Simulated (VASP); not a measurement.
HfZrS3:

```
Zr Hf S
1.0
     4.73251    0.00000    0.00000
     0.00000    4.73251    0.00000
     0.00000    0.00000    4.73251
Zr Hf S
1 1 3
Direct
  0.50000 0.50000 0.50000
  0.00000 0.00000 0.00000
  0.00000 0.50000 0.50000
  0.50000 0.50000 0.00000
  0.50000 0.00000 0.50000
```

The cell was built from a structure type or drawn by symmetry, and may not be a known phase.

| Quantity | Value |
| --- | --- |
| Program | VASP 6.6.1 |
| Task | relaxation of cell and atoms |
| Functional | PBE |
| Potentials or basis | VASP PAW PBE potentials, release 64 (Zr_sv, Hf_pv, S) |
| Cutoff | 600 eV |
| k mesh | 4 × 4 × 4 |
| Occupations | gaussian, width 0.1 eV |
| Spin | no spin polarisation |

At the start: pressure 7.6 GPa; volume 21.20 Å³/atom.

**Question.** Where does the relaxation end?

**Answer.** Over 3 steps the energy falls by 39.4 meV/atom and the volume is 23.00 Å³/atom (+8.5 %); space group Pm-3m (No. 221, to 0.1 Å) before and after.

Step by step:
```tsv
step	energy change (eV)	largest force (eV/Å)	pressure (GPa)	volume (Å³)
1	0.0000	0.0000	7.64	105.99
2	-0.0965	0.0000	-4.17	122.27
3	-0.1970	0.0000	-0.02	114.98
```

Final structure:
```
Zr Hf S
1.0
     4.86270    0.00000    0.00000
     0.00000    4.86270    0.00000
     0.00000    0.00000    4.86270
Zr Hf S
1 1 3
Direct
  0.50000 0.50000 0.50000
  0.00000 0.00000 0.00000
  0.00000 0.50000 0.50000
  0.50000 0.50000 0.00000
  0.50000 0.00000 0.50000
```

Caveat: the highest band isn't always empty, so the run may have too few bands.

Cost: the PBE cell relaxation behind this (5 atoms in its input) needed 74 s (wall time) on one MPI rank of Intel Xeon Platinum 8488C (Sapphire Rapids). Launch command: `mpirun -np 1 vasp_std > vasp.out`. The host was shared, so the time is rough.

Refining the calculation:

The output of the VASP run above holds a warning:

```
Your highest band is occupied at some k-points! Unless you are
performing a calculation for an insulator or semiconductor, without
unoccupied bands, you have included TOO FEW BANDS!! Please increase
the parameter NBANDS in file INCAR to ensure that the highest band
is unoccupied at all k-points. It is always recommended to include
a few unoccupied bands to accelerate the convergence of
molecular-dynamics runs (even for insulators or semiconductors),
since the presence of unoccupied bands improves wavefunction
prediction and helps to suppress 'band-crossings'.
```

With 24 bands the highest one wasn't always empty. A run without an empty band can't tell whether further states should be occupied, and if they should, its results are off.

The run was repeated with this line in the INCAR, and nothing else changed:

```
NBANDS = 34
```

The warning no longer appears.

|  | first run | second run |
| --- | --- | --- |
| energy per atom, σ → 0 (eV) | -6.5073 | -6.5104 |
| relaxed volume per atom (Å³) | 23.00 | 22.98 |
| relaxed length of the first cell vector (Å) | 4.863 | 4.861 |

With the change the energy per atom falls by 0.0031 eV. As far as this setting goes, the second run's values are the better ones. The other settings and the input cell are as before, and weren't tested. The table's cell vectors are those of the input file, which needn't be the axes named or drawn above.

Both runs used VASP 6.6.1, the later one in a build with local bug fixes that don't change this comparison. The second took 70 s on one core of an Intel Xeon 6975P-C, on a shared host.
